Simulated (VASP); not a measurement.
Mg:

```
Mg
1.0
     3.20930    0.00000    0.00000
    -1.60465    2.77934    0.00000
     0.00000    0.00000    5.21030
Mg
2
Cartesian
  0.0000 1.8529 1.3026
  1.6047 0.9264 3.9077
```

* Program: VASP 6.6.1
* Task: relaxation of cell and atoms
* Functional: LDA
* Potentials or basis: VASP PAW LDA potentials, release 64 (Mg_sv)
* Cutoff: 600 eV
* k mesh: 12 × 12 × 6
* Occupations: gaussian, width 0.1 eV
* Spin: no spin polarisation

At the start: pressure -2.8 GPa; volume 23.24 Å³/atom.

Task: Where does the relaxation end?

Result: Over 9 steps the energy falls by 18.1 meV/atom and the volume is 21.35 Å³/atom (-8.1 %); space group P6_3/mmc (No. 194, to 0.1 Å) before and after.

The path:
| step | energy change (eV) | largest force (eV/Å) | pressure (GPa) | volume (Å³) |
| --- | --- | --- | --- | --- |
| 1 | 0.0000 | 0.0000 | -2.80 | 46.47 |
| 2 | -0.0323 | 0.0000 | -0.94 | 43.80 |
| 3 | -0.0359 | 0.0000 | 0.03 | 42.65 |
| 4 | -0.0358 | 0.0000 | -0.03 | 42.73 |
| 5 | -0.0360 | 0.0000 | -0.01 | 42.73 |
| 6 | -0.0361 | 0.0000 | 0.01 | 42.75 |
| 7 | -0.0361 | 0.0000 | -0.05 | 42.74 |
| 8 | -0.0361 | 0.0000 | -0.04 | 42.74 |
| 9 | -0.0361 | 0.0000 | 0.00 | 42.70 |

Final structure:
```
Mg
1.0
     3.13460    0.00000    0.00000
    -1.56730    2.71464    0.00000
     0.00000    0.00000    5.01790
Mg
2
Cartesian
  0.0000 1.8098 1.2545
  1.5673 0.9049 3.7634
```

Caveat: the cutoff is under 1.25 times the usual one of these potentials, so pressure, stress and relaxed cells hold a basis-set (Pulay) error.

Checking the settings:

There is a fault in the input of the VASP run above. ENCUT = 600 eV leaves little margin over the default cutoff (ENMAX) of the Mg_sv potential. An incomplete basis shows most in the stress, where it acts as a false pressure (Pulay stress), and so also in a relaxed cell. The usual choice for stresses is about 1.3 times the largest ENMAX.

The run was repeated with this line in the INCAR, all else as before:

```
ENCUT = 650
```

|  | first run | second run |
| --- | --- | --- |
| relaxed volume per atom (Å³) | 21.35 | 21.24 |
| relaxed length of the first cell vector (Å) | 3.135 | 3.128 |
| relaxed length of the third cell vector (Å) | 5.018 | 5.012 |

With the change the relaxed volume per atom shrinks by 0.11 Å³ (0.5 %). As far as this setting goes, the second run's values are the better ones. But the second run ends far from its input cell, whose plane waves it kept, so it should be relaxed again from there. The other settings and the input cell are as before, and weren't tested.

Both runs used VASP 6.6.1, the later one in a build with local bug fixes that don't change this comparison. The second took 128 s on one core of an Intel Xeon 6975P-C, on a shared host.

The run was started with:

```sh
cat potpaw_LDA.64/Mg_sv/POTCAR > POTCAR
mpirun -np 1 vasp_std > vasp.out
```
